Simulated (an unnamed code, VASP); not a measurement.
# Cross-check of Te2Mo between VASP and the unnamed code

Aim: how closely do two programs agree when they are given the same cell, functional and k mesh? The cell is taken from a series of runs on this material, whose earlier steps may have relaxed, scaled, displaced or heated it; both programs get it as it stands.

Program: the unnamed code. Level of theory: plane waves, with VASP 6.6.1 beside it; PBEsol. Results are calculated unless marked as measured.

## (1) The structure

The cell holds 9 atoms: 6 Te and 3 Mo. Cell: a = 3.438 Å, b = 3.438 Å, c = 57.100 Å, α = 90.0°, β = 90.0°, γ = 120.0°. It derives from Te2Mo. Vacuum lies along c.

Structure file:

```xyz
9
Lattice="3.4376 0.0000 0.0000 -1.7188 2.9770 0.0000 0.0000 0.0000 57.1000" Properties=species:S:1:pos:R:3
Te    0.0000    1.9847   20.0685
Te    0.0000    1.9847   23.7017
Te    1.7188    0.9923   26.7357
Te    1.7188    0.9923   30.3643
Te    0.0000    1.9847   33.3983
Te    0.0000    1.9847   37.0315
Mo    1.7188    0.9923   21.8831
Mo    0.0000    1.9847   28.5500
Mo    1.7188    0.9923   35.2169
```

## (2) VASP: G0W0 gap, PBEsol

Quasiparticle shifts depend on high empty states and on the cores, so they are the hardest test of two PAW sets.

Lines of VASP's logs that name or quote its potential files are left out.

The run reads the wave functions of an earlier VASP run, which isn't shown here.

INCAR reads:

```
SYSTEM = Te2Mo
PREC = Accurate
ENCUT = 370
ISMEAR = 0
SIGMA = 0.01
LREAL = .FALSE.
GGA = PS
NBANDS = 349
LASPH = .TRUE.
ALGO = EVGW0
NELMGW = 1
ENCUTGW = 38
NOMEGA = 64
PRECFOCK = Fast
NBANDSGW = 47
LWAVE = .FALSE.
LCHARG = .FALSE.
```

POSCAR reads:

```
Te2Mo
1.0
    3.4375629515      0.0000000000      0.0000000000
   -1.7187814758      2.9770168431      0.0000000000
    0.0000000000      0.0000000000     57.1000000000
Te Mo
6 3
Direct
    0.3333333333      0.6666666667      0.3514616188
    0.3333333333      0.6666666667      0.4150906190
    0.6666666667      0.3333333333      0.4682266718
    0.6666666667      0.3333333333      0.5317733282
    0.3333333333      0.6666666667      0.5849093810
    0.3333333333      0.6666666667      0.6485383812
    0.6666666667      0.3333333333      0.3832417998
    0.3333333333      0.6666666667      0.5000000000
    0.6666666667      0.3333333333      0.6167582002
```

KPOINTS reads:

```
Automatic mesh
0
Gamma
6 6 1
0 0 0
```

PAW data sets: Te_GW and Mo_sv_GW (PBE family, release 64).

Started as:

```bash
> export OMP_NUM_THREADS=3
> mpirun -np 1 vasp_std
```

Numbers of over 12 decimals in the logs are rounded to 6 here.

Log:

```text
[banner, memory and clock lines left out]
running    1 mpi-ranks, on    1 nodes
 distrk:  each k-point on    1 cores,    1 groups
 distr:  one band on    1 cores,    1 groups
 Offloading initialized ...    1 GPUs detected
 POSCAR found type information on POSCAR TeMo
 POSCAR found :  2 types and       9 ions
|                                                                             |
|               ----> ADVICE to this user running VASP <----                  |
|                                                                             |
|     You enforced a specific xc type in the INCAR file but a different       |
|     [... a line on the potential file left out ...]
|     I HOPE YOU KNOW WHAT YOU ARE DOING!                                     |
|                                                                             |

|                                                                             |
|           W    W    AA    RRRRR   N    N  II  N    N   GGGG   !!!           |
|           W    W   A  A   R    R  NN   N  II  NN   N  G    G  !!!           |
|           W    W  A    A  R    R  N N  N  II  N N  N  G       !!!           |
|           W WW W  AAAAAA  RRRRR   N  N N  II  N  N N  G  GGG   !            |
|           WW  WW  A    A  R   R   N   NN  II  N   NN  G    G                |
|           W    W  A    A  R    R  N    N  II  N    N   GGGG   !!!           |
|                                                                             |
|     The default for ENCUTGWSOFT is different in this version of VASP.       |
|     please manually set ENCUTGWSOFT =38 in the INCAR file.                  |
|                                                                             |

 LDA part: xc-table for (Slater+PW92), standard interpolation
 found WAVECAR, reading the header
|                                                                             |
|           W    W    AA    RRRRR   N    N  II  N    N   GGGG   !!!           |
|           W    W   A  A   R    R  NN   N  II  NN   N  G    G  !!!           |
|           W    W  A    A  R    R  N N  N  II  N N  N  G       !!!           |
|           W WW W  AAAAAA  RRRRR   N  N N  II  N  N N  G  GGG   !            |
|           WW  WW  A    A  R   R   N   NN  II  N   NN  G    G                |
|           W    W  A    A  R    R  N    N  II  N    N   GGGG   !!!           |
|                                                                             |
|     One of the lattice vectors is very long (>50 A), but AMIN is rather     |
|     large. This can spoil convergence since charge sloshing might occur     |
|     along the long lattice vector. If problems with convergence are         |
|     observed, try to decrease AMIN to a smaller value (e.g. 0.01).          |
|     Note: This warning only applies if the self-consistency cycle is        |
|     used.                                                                   |
|                                                                             |

 POSCAR, INCAR and KPOINTS ok, starting setup
 FFT: planning ... GRIDC
 FFT: planning ... GRID_SOFT
 FFT: planning ... GRID
 reading WAVECAR
 the WAVECAR file was read successfully
 initial charge from wavefunction

 The Fermi energy was updated, please check that it is located mid-gap
 values below the HOMO (VB) or above the LUMO (CB) will cause erroneous energies
 E-fermi :   0.6480

 calculate exact exchange contribution
 the WAVEDER file was read successfully
|                                                                             |
|           W    W    AA    RRRRR   N    N  II  N    N   GGGG   !!!           |
|           W    W   A  A   R    R  NN   N  II  NN   N  G    G  !!!           |
|           W    W  A    A  R    R  N N  N  II  N N  N  G       !!!           |
|           W WW W  AAAAAA  RRRRR   N  N N  II  N  N N  G  GGG   !            |
|           WW  WW  A    A  R   R   N   NN  II  N   NN  G    G                |
|           W    W  A    A  R    R  N    N  II  N    N   GGGG   !!!           |
|                                                                             |
|     Automatic setting of frequency mesh for GW failed. Frequency mesh       |
|     properly not suitable for determining QP energies. Consider             |
|     increasing number of kpoints.                                           |
|                                                                             |

energies w=
    0.000    0.000    0.653    0.000    1.305    0.000    1.954    0.000
    2.598    0.000    3.238    0.000    3.872    0.000    4.498    0.000
    5.117    0.000    5.729    0.000    6.332    0.000    6.927    0.000
    7.514    0.000    8.093    0.000    8.665    0.000    9.230    0.000
    9.790    0.000   10.344    0.000   10.893    0.000   11.439    0.000
   11.983    0.000   12.524    0.000   13.066    0.000   13.608    0.000
   14.151    0.000   14.698    0.000   15.250    0.000   15.807    0.000
   16.371    0.000   16.945    0.000   17.530    0.000   18.127    0.000
   18.739    0.000   19.368    0.000   20.017    0.000   20.688    0.000
   21.385    0.000   22.110    0.000   22.868    0.000   23.664    0.000
   24.501    0.000   25.387    0.000   26.328    0.000   27.332    0.000
   28.407    0.000   29.566    0.000   30.820    0.000   32.185    0.000
   33.679    0.000   35.326    0.000   37.154    0.000   39.197    0.000
   41.499    0.000   44.117    0.000   47.124    0.000   50.616    0.000
   54.724    0.000   59.629    0.000   65.589    0.000   72.982    0.000
   82.392    0.000   94.763    0.000  111.734    0.000  136.417    0.000
 responsefunction array rank=     323
 LDA part: xc-table for (Slater+PW92), standard interpolation

 allocating  64 responsefunctions rank=   323
 shmem allocating  64 responsefunctions rank=   323
 response function shared by NCSHMEM nodes    1
 Doing            64  frequencies on each core in blocks of            64
NQ=   1    0.0000    0.0000    0.0000,
|.........|.........|.........|.........|.........|.........|.........|.........
 performed       1100000 updates of chi_q(r,r)
 total number of BLAS operations        873.28 Gflops
NQ=   2    0.1667    0.0000    0.0000,
|.........|.........|.........|.........|.........|.........|.........|.........
 performed       2856000 updates of chi_q(r,r)
 total number of BLAS operations       2197.47 Gflops
NQ=   3    0.3333    0.0000    0.0000,
|.........|.........|.........|.........|.........|.........|.........|.........
 performed       4612000 updates of chi_q(r,r)
 total number of BLAS operations       3663.29 Gflops
NQ=   4    0.5000    0.0000    0.0000,
|.........|.........|.........|.........|.........|.........|.........|.........
 performed       6072000 updates of chi_q(r,r)
 total number of BLAS operations       4801.03 Gflops
NQ=   5    0.1667    0.1667    0.0000,
|.........|.........|.........|.........|.........|.........|.........|.........
 performed       7926000 updates of chi_q(r,r)
 total number of BLAS operations       6263.93 Gflops
NQ=   6    0.3333    0.1667    0.0000,
|.........|.........|.........|.........|.........|.........|.........|.........
 performed       9977000 updates of chi_q(r,r)
 total number of BLAS operations       7892.41 Gflops
NQ=   7    0.3333    0.3333    0.0000,
|.........|.........|.........|.........|.........|.........|.........|.........
 performed      11241000 updates of chi_q(r,r)
 total number of BLAS operations       8629.66 Gflops
 resolving degeneracies of screened two electron integrals

 calculate QP shifts <psi_nk| G(iteration)W_0 |psi_nk>: iteration 1
 entering main loop
```

Hardware: 1 × NVIDIA H100 80GB HBM3 (shared with other runs) with 1 MPI rank × 3 threads of AMD EPYC 7R13 (Zen 3), shared host.

From OUTCAR (step 2):

```text
ion  position               nearest neighbor table
   1  0.333  0.667  0.351-   7 2.69   7 2.69   7 2.69   2 3.63
   2  0.333  0.667  0.415-   7 2.69   7 2.69   7 2.69   3 3.63   3 3.63   3 3.63   1 3.63
   3  0.667  0.333  0.468-   8 2.69   8 2.69   8 2.69   2 3.63   2 3.63   2 3.63   4 3.63
   4  0.667  0.333  0.532-   8 2.69   8 2.69   8 2.69   5 3.63   5 3.63   5 3.63   3 3.63
   5  0.333  0.667  0.585-   9 2.69   9 2.69   9 2.69   4 3.63   4 3.63   4 3.63   6 3.63
   6  0.333  0.667  0.649-   9 2.69   9 2.69   9 2.69   5 3.63
   7  0.667  0.333  0.383-   1 2.69   1 2.69   1 2.69   2 2.69   2 2.69   2 2.69
   8  0.333  0.667  0.500-   3 2.69   4 2.69   3 2.69   4 2.69   3 2.69   4 2.69
   9  0.667  0.333  0.617-   6 2.69   6 2.69   6 2.69   5 2.69   5 2.69   5 2.69

  LATTYP: Found a hexagonal cell.
 ALAT       =     3.4375629515
 C/A-ratio  =    16.6106048982

 Subroutine GETGRP returns: Found 12 space group operations
 (whereof 12 operations were pure point group operations)

The static configuration has the point symmetry D_3h.

 Found      7 irreducible k-points:

   k-points           NKPTS =      7   k-points in BZ     NKDIM =     36   number of bands    NBANDS=    349

   dimension x,y,z NGX =    24 NGY =   24 NGZ =  360
   dimension x,y,z NGXF=    48 NGYF=   48 NGZF=  720

   ENCUT  =  370.0 eV  27.19 Ry    5.21 a.u.   5.39  5.39 89.56*2*pi/ulx,y,z

   NELECT =      78.0000    total number of electrons

  energy-cutoff  :      370.00
  volume of cell :      584.34
      direct lattice vectors                 reciprocal lattice vectors
     3.437562951  0.000000000  0.000000000     0.290903764  0.167953366 -0.000000000
    -1.718781476  2.977016843  0.000000000     0.000000000  0.335906732  0.000000000
     0.000000000  0.000000000 57.100000000     0.000000000 -0.000000000  0.017513135

 k-points in reciprocal lattice and weights: Automatic mesh
   0.00000000  0.00000000  0.00000000       0.028
   0.16666667  0.00000000  0.00000000       0.167
   0.33333333  0.00000000  0.00000000       0.167
   0.50000000  0.00000000  0.00000000       0.083
   0.16666667  0.16666667  0.00000000       0.167
   0.33333333  0.16666667  0.00000000       0.333
   0.33333333  0.33333333  0.00000000       0.056

 E-fermi :   0.6480

 QP shifts <psi_nk| G(iteration)W_0 |psi_nk>: iteration 1
 for sc-GW calculations column KS-energies equals QP-energies in previous step
 and V_xc(KS)=  KS-energies - (<T + V_ion + V_H > + <T+V_H+V_ion>^1  + <V_x>^1)
 k-point   1 :       0.0000    0.0000    0.0000
  band No.  KS-energies  QP-energies   sigma(KS)   V_xc(KS)     V^pw_x(r,r')   Z            occupation Imag(sigma)
    ...
     36      -0.7493      -0.0022     -15.0811     -16.0554     -16.7578       0.7667       2.0000       0.1145
     37      -0.7493      -0.0022     -15.0811     -16.0554     -16.7578       0.7667       2.0000       0.1145
     38       0.3125       0.8439     -12.5708     -13.2434     -13.8205       0.7901       2.0000       0.0661
     39       0.3153       1.0354     -13.9773     -14.9069     -15.0597       0.7746       2.0000       0.0585
     40       3.2665       4.2794     -11.6080     -12.8824      -8.5857       0.7948       0.0000      -0.1803
     41       3.2665       4.2794     -11.6080     -12.8824      -8.5857       0.7948       0.0000      -0.1803
     42       3.3325       4.3526     -11.5757     -12.8603      -8.5310       0.7941       0.0000      -0.1935
     43       3.3325       4.3526     -11.5757     -12.8603      -8.5310       0.7941       0.0000      -0.1935
    ...

 k-point   2 :       0.1667    0.0000    0.0000
  band No.  KS-energies  QP-energies   sigma(KS)   V_xc(KS)     V^pw_x(r,r')   Z            occupation Imag(sigma)
    ...
     36      -0.7857      -0.3896     -12.8520     -13.3645     -14.5296       0.7727       2.0000       0.1279
     37      -0.7831      -0.3614     -13.0432     -13.5895     -14.7085       0.7718       2.0000       0.1284
     38      -0.2242       0.3896     -13.4007     -14.1904     -14.7947       0.7773       2.0000       0.0891
     39      -0.0540       0.3937     -11.9585     -12.5223     -13.3924       0.7943       2.0000       0.0816
     40       2.1179       3.1310     -12.2045     -13.4958      -9.2632       0.7846       0.0000      -0.1613
     41       2.1928       3.2196     -12.1458     -13.4557      -9.1914       0.7839       0.0000      -0.1676
     42       2.3290       3.3697     -12.5210     -13.8473      -9.5057       0.7847       0.0000      -0.1661
     43       2.4306       3.5636     -12.7340     -14.1716      -9.7119       0.7882       0.0000      -0.1524
    ...

 k-point   3 :       0.3333    0.0000    0.0000
  band No.  KS-energies  QP-energies   sigma(KS)   V_xc(KS)     V^pw_x(r,r')   Z            occupation Imag(sigma)
    ...
     36      -0.9820      -0.4387     -13.6763     -14.3853     -15.3898       0.7663       2.0000       0.1365
     37      -0.6056      -0.1053     -12.9275     -13.5701     -14.6900       0.7784       2.0000       0.1210
     38      -0.4825       0.0343     -13.2428     -13.9091     -14.9087       0.7757       2.0000       0.1165
     39      -0.4038       0.1635     -13.4576     -14.1892     -15.0658       0.7755       2.0000       0.1074
     40       1.3698       2.4570     -13.9072     -15.3220     -10.9691       0.7684       0.0000      -0.1374
     41       1.5647       2.6631     -13.7901     -15.2220     -10.7636       0.7671       0.0000      -0.1549
     42       1.7665       2.8643     -13.9445     -15.3698     -11.1071       0.7702       0.0000      -0.1437
     43       1.8446       2.9420     -13.8363     -15.2618     -10.6902       0.7698       0.0000      -0.1675
    ...

 k-point   4 :       0.5000    0.0000    0.0000
  band No.  KS-energies  QP-energies   sigma(KS)   V_xc(KS)     V^pw_x(r,r')   Z            occupation Imag(sigma)
    ...
     36      -0.8631      -0.4995     -12.7400     -13.2089     -14.3506       0.7754       2.0000       0.1251
     37      -0.3369       0.0222     -11.4472     -11.8986     -13.0644       0.7956       2.0000       0.0998
     38      -0.1112       0.2666     -11.6785     -12.1539     -13.1939       0.7947       2.0000       0.0923
     39       0.0677       0.5029     -11.8760     -12.4231     -13.3268       0.7955       2.0000       0.0809
     40       1.6240       2.9090     -16.0137     -17.7245     -12.9763       0.7511       0.0000      -0.1572
     41       1.6593       2.9609     -15.8577     -17.5912     -12.8392       0.7508       0.0000      -0.1615
     42       1.6904       2.9683     -15.7219     -17.4203     -12.6517       0.7524       0.0000      -0.1639
     43       1.7365       2.9005     -14.6832     -16.2135     -11.3906       0.7607       0.0000      -0.1779
    ...

[... 3 further parts left out ...]
```

This run has no spin polarisation, so a moment on Mo, if there is one, isn't seen.

## Correction: the frequency grid was too coarse

The log of VASP's run of step 2 holds a warning that should have been acted on:

```text
 -----------------------------------------------------------------------------
|                                                                             |
|           W    W    AA    RRRRR   N    N  II  N    N   GGGG   !!!           |
|           W    W   A  A   R    R  NN   N  II  NN   N  G    G  !!!           |
|           W    W  A    A  R    R  N N  N  II  N N  N  G       !!!           |
|           W WW W  AAAAAA  RRRRR   N  N N  II  N  N N  G  GGG   !            |
|           WW  WW  A    A  R   R   N   NN  II  N   NN  G    G                |
|           W    W  A    A  R    R  N    N  II  N    N   GGGG   !!!           |
|                                                                             |
|     Automatic setting of frequency mesh for GW failed. Frequency mesh       |
|     properly not suitable for determining QP energies. Consider             |
|     increasing number of kpoints.                                           |
|                                                                             |
 -----------------------------------------------------------------------------
```

With NOMEGA = 64 and the range left to VASP, the grid reaches 136 eV, and near 10 eV its points lie 0.55 eV apart. Its first step, 0.65 eV, is too large beside a starting gap of 0.67 eV. The warning suggests more k points, but the grid itself can be refined on the same mesh. Unless CSHIFT is set, fewer frequencies also mean a wider broadening of the response, and a wide broadening shifts the quasiparticle levels.

The rerun takes more frequencies, sets the end of the grid's dense part (OMEGAMAX), and fixes CSHIFT so that grid and broadening can be tested one at a time. After a fresh ground state and empty bands, the GW step runs with these changes:

```diff
-NBANDS = 349
+NBANDS = 350
-NOMEGA = 64
+NOMEGA = 384
+MAXMEM = 1400
+OMEGAMAX = 30
+CSHIFT = 0.2
```

MAXMEM only caps each rank's memory. NBANDS is rounded up to a multiple of the ranks. Started by `mpirun -np 25 vasp_std`, it gives these band edges in OUTCAR:

```text
 k-point   1 :       0.0000    0.0000    0.0000
  band No.  KS-energies  QP-energies   sigma(KS)   V_xc(KS)     V^pw_x(r,r')   Z            occupation Imag(sigma)
    ...
     39       0.3153       1.1227     -13.8768     -14.9069     -15.0597       0.7838       2.0000       0.0094
    ...
 k-point   5 :       0.1667    0.1667    0.0000
  band No.  KS-energies  QP-energies   sigma(KS)   V_xc(KS)     V^pw_x(r,r')   Z            occupation Imag(sigma)
    ...
     40       0.9808       1.8293     -12.9740     -14.0598     -10.3227       0.7815       0.0000      -0.0198
```

One finer run alone wouldn't show convergence, so it is part of a series:

| run | NOMEGA | OMEGAMAX (eV) | CSHIFT (eV) | spacing near 10 eV (eV) | grid warning | gap (eV) |
| --- | --- | --- | --- | --- | --- | --- |
| first run | 64 | default | default | 0.55 | yes | 0.899 |
| the same again | 64 | default | default | 0.55 | yes | 0.899 |
| test | 192 | 30 | 0.4 | 0.26 | no | 0.745 |
| test | 192 | 30 | 0.2 | 0.26 | no | 0.700 |
| rerun | 384 | 30 | 0.2 | 0.14 | no | 0.707 |
| test | 384 | 30 | 0.1 | 0.14 | no | 0.692 |

Doubling the grid from 192 to 384 points moves the gap by 6 meV, and the warning is gone. Halving the broadening from 0.4 to 0.2 eV moves it by 44 meV, and halving it again by 15 meV. That leaves about 0.04 eV of doubt from the frequency integration. Differences are taken before rounding. The first run was on 1 × NVIDIA H100 80GB HBM3 (shared with other runs) with 1 MPI rank × 3 threads of AMD EPYC 7R13 (Zen 3), shared host. The new runs used another build of VASP 6.6.1, on 25 MPI ranks of AMD EPYC (Zen 3) in a virtual machine, shared host.

The quasiparticle gap on this mesh is 0.71 eV, not 0.90 eV: the first grid put it 0.19 eV (27 %) too high. The smallest direct gap goes from 1.32 to 1.12 eV. Anything else that rests on VASP's first quasiparticle levels still carries the first grid's error. Convergence in the bands, the response cutoff and the k mesh is a separate matter, which this test doesn't settle.

(Part 1 of 2 ends here.)

[Lines on the potential files, build, host, timing and source positions are cut from VASP's logs without a mark.]

[Logs are printed without paths, hosts, clocks, repeated set-up lines and the standing remarks that a program may print on its own settings, such as how far it seeks lower states.]

[Hosts, paths, dates, database ids (printed as entryN), source tags and the programs' standing remarks are cut or masked in the printed files.]

[VASP runs that did not converge can be left out without a line of their own.]
